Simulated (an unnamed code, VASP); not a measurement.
# HfO2: VASP beside the unnamed code, part 2 of 2

Aim: how closely do two programs agree when they are given the same cell, functional and k mesh? The cell is taken from a series of runs on this material, whose earlier steps may have relaxed, scaled, displaced or heated it; both programs get it as it stands.

VASP 6.6.1 and the unnamed code.

So far: Starting point; VASP: zone-centre phonons, PBE.

### 3. The unnamed code: zone-centre phonons, PBE

Level of this step: the unnamed code beside VASP: Kohn-Sham DFT, plane waves, PBE (unnamed code).

The unnamed code runs on its PAW soft_1 files.

The same cell, functional and mesh now go to the unnamed code, which takes its cutoff from its data sets.

Contents of input.yaml:

```yaml
crystal:
  lattice:
    - [3.1181450886, 0.0, 0.0]
    - [-1.5590725443, 2.7814046452, 0.0]
    - [0.0, 0.0, 28.7]
  atoms:
    - { symbol: Hf, position: [0.3333307265, 0.666661453, 0.3484320557] }
    - { symbol: O, position: [0.6666679701, 0.3333359402, 0.3888127526] }
    - { symbol: O, position: [0.6666679701, 0.3333359402, 0.3080513588] }
  periodic: [true, true, false]
kpoints:
  mp_grid: { grid: [12, 12, 1] }
hamiltonian:
  xc: pbe
  pseudopotentials: { kind: paw, paw: { folder: soft_1 } }
scf:
  occupations: { method: fixed }
output:
  eigenvalues: true
phonons:
  method: dfpt
```

Launch:

```
$ dft run input.yaml --threads 4 --pin off --max-ram 16384MiB --backend cpu --events-out ev --progress --plain --runs-dir out
```

Numbers of over 12 decimals in the logs are rounded to 6 here.

What it wrote:

```text
Warning: crystal.symmetry: narrowed to the stabiliser of the run's FFT grids — unitary ops 4 → 2. A phonons.method: dfpt run fills in the rows of the dynamical matrix that it does not solve by its symmetry operations, which is exact only for operations that map its FFT grids onto themselves: filled in by any other, the frequencies could depend on the order in which like atoms are typed, or, by more than the grids' own error, on where the crystal sits among the grids' points. Excluded: 2 operations. The run can therefore solve more perturbations, solve them on more k-points, or both, and cost more. [rest of the remark cut]
Engine: dft, aarch64-unknown-linux-gnu
Pseudopotentials: kind: paw
Pseudopotential: Hf, paw, valence charge 26, recommended cutoff 420 eV (normal), soft_1/Hf.paw
Pseudopotential: O, paw, valence charge 6, recommended cutoff 420 eV (normal), soft_1/O.paw
Functional definition: PBE
  parameter kappa = 0.804
  parameter beta = 0.066725
  exchange = pbe_x(kappa = kappa, mu = beta*pi^2/3)
  correlation = pbe_c(beta = beta)
Crystal: 3 atoms, lattice volume = 248.910 Å³
Basis set: ecut = 420 eV, 4863 PW (Γ), exchange–correlation on 48×48×384 points (8 copies of the dense FFT grid, shifted against one another)
Bands: 23, of which v1, the nominal top of the filled ones, is band 19 counted from 1 (18 counted from 0)
Symmetry: 4 space group operations
k-points: 43 of 144 (irreducible under 2 space group operations, time reversal used)
Non-local potential: Hf, projectors of the file, l = 0: 3, l = 1: 2, l = 2: 2, l = 3: 3
Non-local potential: O, projectors of the file, l = 0: 2, l = 1: 2, l = 2: 1
PAW form: soft (Blöchl's): semilocal exchange-correlation on the pseudo side does not see the compensation charge
PAW one-centre angular grid: Hf, 590 points (default); XC on 64 Gauss nodes
PAW one-centre angular grid: O, 110 points (default); XC on 64 Gauss nodes
Initial density: superposition of atomic densities (neutral atoms: chi_scale 0, normalization atom)
Initial wavefunctions: pseudopotential atomic-orbital guess
Functional: x = pbe(κ = 0.804, μ = 0.219515), c = pbe(β = 0.066725)
SCF iter   1: F=—  HF=-16864.329241 eV  |F-HF|=—  |Δ(HF+E_count)|=         —  Δρ=7.48e-2  dr2=1.63e1  ethr=3.10e-3  ⟨swp⟩=6.9  Hψ=5187  notcnv=0  defer=75
preconditioner: auto → Resta (q_TF=auto, 1.995 Å⁻¹)  ε∞=1.6  [insulator: Δε(μ)=5.403 eV  Ē_g=17.606 eV  n_scr=18 (ndim 8)  ℏωp=14.1 eV  f_vac=0.806  ε∞_Penn≈1.6  vacuum switching on, ρ_ref=2.2e-2 e/Å³]
SCF iter   2: F=—  HF=-16861.584009 eV  |F-HF|=—  |Δ(HF+E_count)|=    2.75e0  Δρ=5.95e-2  dr2=6.78e0  ethr=3.10e-3  ⟨swp⟩=5.3  Hψ=3720  notcnv=0  defer=65
SCF iter   3: F=—  HF=-16860.232959 eV  |F-HF|=—  |Δ(HF+E_count)|=    1.35e0  Δρ=1.23e-2  dr2=3.45e-1  ethr=3.10e-3  ⟨swp⟩=4.2  Hψ=2889  notcnv=0  defer=76
SCF iter   4: F=—  HF=-16860.206557 eV  |F-HF|=—  |Δ(HF+E_count)|=   2.64e-2  Δρ=5.47e-3  dr2=1.08e-1  ethr=9.07e-4  ⟨swp⟩=4.0  Hψ=2726  notcnv=0  defer=85
SCF iter   5: F=—  HF=-16860.175284 eV  |F-HF|=—  |Δ(HF+E_count)|=   3.13e-2  Δρ=2.29e-3  dr2=2.28e-2  ethr=2.85e-4  ⟨swp⟩=3.2  Hψ=2228  notcnv=0  defer=86
SCF iter   6: F=—  HF=-16860.169968 eV  |F-HF|=—  |Δ(HF+E_count)|=   5.32e-3  Δρ=4.79e-4  dr2=8.13e-4  ethr=6.01e-5  ⟨swp⟩=3.3  Hψ=1973  notcnv=0  defer=86
SCF iter   7: F=—  HF=-16860.169859 eV  |F-HF|=—  |Δ(HF+E_count)|=   1.09e-4  Δρ=1.25e-4  dr2=2.28e-5  ethr=2.14e-6  ⟨swp⟩=3.3  Hψ=2387  notcnv=0  defer=86
SCF iter   8: F=—  HF=-16860.169872 eV  |F-HF|=—  |Δ(HF+E_count)|=   1.28e-5  Δρ=4.23e-5  dr2=8.35e-6  ethr=5.99e-8  ⟨swp⟩=3.5  Hψ=2368  notcnv=0  defer=86
SCF iter   9: F=—  HF=-16860.169870 eV  |F-HF|=—  |Δ(HF+E_count)|=   1.59e-6  Δρ=1.34e-5  dr2=7.68e-7  ethr=2.20e-8  ⟨swp⟩=3.3  Hψ=1869  notcnv=0  defer=85
SCF iter  10: F=—  HF=-16860.169867 eV  |F-HF|=—  |Δ(HF+E_count)|=   2.68e-6  Δρ=1.45e-6  dr2=2.29e-9  ethr=2.02e-9  ⟨swp⟩=3.3  Hψ=2129  notcnv=0  defer=83
SCF iter  11: F=—  HF=-16860.169867 eV  |F-HF|=—  |Δ(HF+E_count)|=   2.08e-9  Δρ=6.97e-7  dr2=6.01e-10  ethr=6.02e-12  ⟨swp⟩=4.2  Hψ=2937  notcnv=0  defer=82
SCF iter  12: F=-16860.169867 eV  HF=-16860.169867 eV  |F-HF|=7.28e-11  |Δ(HF+E_count)|=  6.18e-11  Δρ=1.55e-7  dr2=3.30e-11  ethr=1.00e-12  ⟨swp⟩=17.3  Hψ=11010  notcnv=0
SCF 1 converged in 12 iterations: F = -16860.169867 eV  dr2 = 3.30e-11
  greatest PAW one-centre occupation: 0.999 electrons in one spin orbital (limit 2), on the Hf atom at site 0 (counted from 0), in its partial waves of l = 0
DFPT response loops at Γ: preconditioner auto → none (the input reference at scf.mixing.eps_inf says where Resta's filter doesn't serve); β = 0.50; Broyden in place of MSR1
SCF converged after 12 iterations
Free energy (F): -16860.169867 eV
Harris-Foulkes:  -16860.169867 eV  (|F-HF|=7.28e-11)
Internal energy: -16860.169867 eV  (E = F + TS)
E sigma→0 (E₀):  -16860.169867 eV
Fermi energy:    -7.993010 eV
--- Per-component energies (eV) ---
  E_band       = -859.504922
  E_kinetic    = 739.202312
  E_local      = -101430.808593  (includes V_loc(G=0)·N_el)
  E_nonlocal   = 166.811937
  E_hartree    = 50123.913507
  E_xc         = -408.449901
  E_vxc        = -435.771793  (∫ρ·V_xc dr)
  E_paw        = -8023.246199  (= ΣΔE_a)
  E_vpaw       = -146.767885  (= ΣTr[D̂ρ^β])
  E_aug_tail   = 0.001625  (compensation charges beyond the density's cutoff)
  E_ewald      = 41972.405445
  E_smearing   = -0.000000  (= −TS)
  E_closure    = 0.000000  (closes the sum)
  Σ components = -16860.169867   (vs F -16860.169867, Δ=0.00e0)
--- Band table (eV; the first three rows and the last of 43) ---
  k-point 0: bands = [... 15 lower, -11.0658, -9.8299, -9.7866, -8.1863, -4.6161, -2.9913, -2.2526, -1.8952]
  k-point 1: bands = [... 15 lower, -10.9745, -9.9194, -9.8640, -8.1386, -4.4460, -3.2192, -1.9367, -1.9144]
  k-point 2: bands = [... 15 lower, -10.7241, -10.1349, -10.0649, -8.0622, -4.7190, -2.6669, -2.1792, -1.7802]
  k-point 42: bands = [... 15 lower, -11.0600, -10.1178, -9.8756, -8.0822, -6.0746, -2.5096, -1.4444, -0.3821]
--- Phonons (Γ-DFPT): 9 representative perturbations + reference, on 43 of 144 k-points (Σ response iterations 42) ---
  ASR residual: 1.498e-4 → 0.000e0 eV/Å²; symmetrization residual: 4.107e-6 eV/Å²
  The last average, over the group as it would stand without the narrowing to the FFT grids, took up to 2.314e-6 eV/Å² of the zone centre's force constants
  ASR residual per site (eV/Å²): 5.60e-5 1.22e-4 1.50e-4
  Γ frequencies (cm⁻¹): -227.57 -219.40 0.00 0.00 0.00 336.90 344.64 519.93 680.05
  non-analytic LO–TO correction: not included (Born effective charges unavailable; polar crystals: no LO–TO splitting at Γ)
```

It took 69 s on 4 threads of Arm Neoverse V2, shared host; peak memory 1.1 GiB.

Reading the cycles: dr2 is the Hartree energy of the density residual (eV), the measure of convergence; HF is the Harris–Foulkes estimate of the energy, which meets the free energy F at convergence.

### 4. Differences

Known differences besides the potentials themselves: fixed occupations in the unnamed code, narrow Gaussian smearing in VASP; the unnamed code cuts the interaction across the vacuum, VASP repeats the sheet with a dipole correction (LDIPOL); the data sets hold 38 valence electrons in the unnamed code (on its PAW soft_1 files) and 22 in VASP; the cutoff is 420 eV in the unnamed code and 600 eV in VASP. Total energies have different zeros and are not compared.

Compared:

| quantity | unnamed code | VASP | difference |
| --- | --- | --- | --- |
| frequency 8 of the sorted lists (cm⁻¹) | 519.9 | 474.0 | +46.0 |

That frequency is where the two lists differ most. Here are all the zone-centre modes by rising frequency (cm⁻¹; imaginary ones negative). Three are rigid translations and should lie at zero:

| program | modes |
| --- | --- |
| unnamed code | -227.6, -219.4, 0.0, 0.0, 0.0, 336.9, 344.6, 519.9, 680.0 |
| VASP | -234.5, -225.1, -42.2, -0.2, -0.1, 330.9, 339.1, 474.0, 678.8 |

Not compared: the zone-centre modes one by one (VASP has an acoustic mode far from zero). Where the cell holds vacuum, a pressure given here is an average over it and none of the material.

### 5. Outcome

```yaml
difference_in_frequency_8_of_the_sorted_lists_zone_centre_phonons_pbe: 46 cm⁻¹
```

In words: The difference in frequency 8 of the sorted lists is 46 cm⁻¹ (zone-centre phonons, PBE). The data sets hold unlike numbers of valence electrons (38 in the unnamed code and 22 in VASP), so part of the differences may come from the potentials. What causes the difference of the zone-centre phonons, PBE pair stays open here. How closely two codes agree says nothing of how well the functional describes the real material.

### Correction: the dipole correction in a response run

The run discussed here is shown in an earlier part, not in this one.

The input of VASP's phonon run of HfO2 at PBE combines linear response (IBRION = 8) with the dipole correction (LDIPOL). VASP doesn't warn of that, but in this version the combination can spoil the modes that move atoms along the normal. The modes show it: a free slab can be moved in any direction at no cost, so three of them must be zero, yet only two lie within 10 cm⁻¹ of zero.

The rerun leaves the dipole correction out. Changes to INCAR:

```diff
-LDIPOL = .TRUE.
-IDIPOL = 3
-DIPOL = 0.5 0.5 0.348
-LVHAR = .TRUE.
-KPAR = 2
+KPAR = 8
```

KPAR shares the k points among the ranks. The runs of the test:

| run | LDIPOL |
| --- | --- |
| first run | on |
| rerun | off |
| finite displacements | on |

The modes in cm⁻¹, with imaginary ones negative and each column sorted, so that a row need not be the same vibration throughout:

| no. | first run | rerun | finite displacements | unnamed code, unchanged |
| --- | --- | --- | --- | --- |
| 1 | -234.5 | -234.0 | -234.1 | -227.6 |
| 2 | -225.1 | -225.1 | -225.7 | -219.4 |
| 3 | -42.2 | -0.2 | -0.1 | 0.0 |
| 4 | -0.2 | -0.1 | 0.0 | 0.0 |
| 5 | -0.1 | 0.3 | 0.1 | 0.0 |
| 6 | 330.9 | 330.9 | 330.7 | 336.9 |
| 7 | 339.1 | 339.1 | 339.0 | 344.6 |
| 8 | 474.0 | 511.8 | 517.4 | 519.9 |
| 9 | 678.8 | 678.2 | 678.2 | 680.0 |

Finite displacements (IBRION = 6) are an independent check, and do work with the dipole correction. Row by row, the rerun and that check differ by at most 5.7 cm⁻¹. The first run was on 2 MPI ranks of AMD EPYC 7R43 (Zen 3), shared host. The new runs used another build of VASP 6.6.1, on 8 MPI ranks of AMD EPYC (Zen 4) in a virtual machine, shared host.

Row by row, the first run and the rerun differ most at no. 3 (-42.2 against -0.2 cm⁻¹) and no. 8 (474.0 against 511.8 cm⁻¹). Row by row, the rerun and the unnamed code differ most at no. 1 (-234.0 against -227.6 cm⁻¹) and no. 8 (511.8 against 519.9 cm⁻¹). The new values replace the first ones. The other numbers above are still those of the first settings.

[Lines on the potential files, build, host, timing and source positions are cut from VASP's logs without a mark.]

[Logs are printed without paths, hosts, clocks, repeated set-up lines and the standing remarks that a program may print on its own settings, such as how far it seeks lower states.]

[Hosts, paths, dates, database ids (printed as entryN), source tags and the programs' standing remarks are cut or masked in the printed files.]

[VASP runs that did not converge can be left out without a line of their own.]
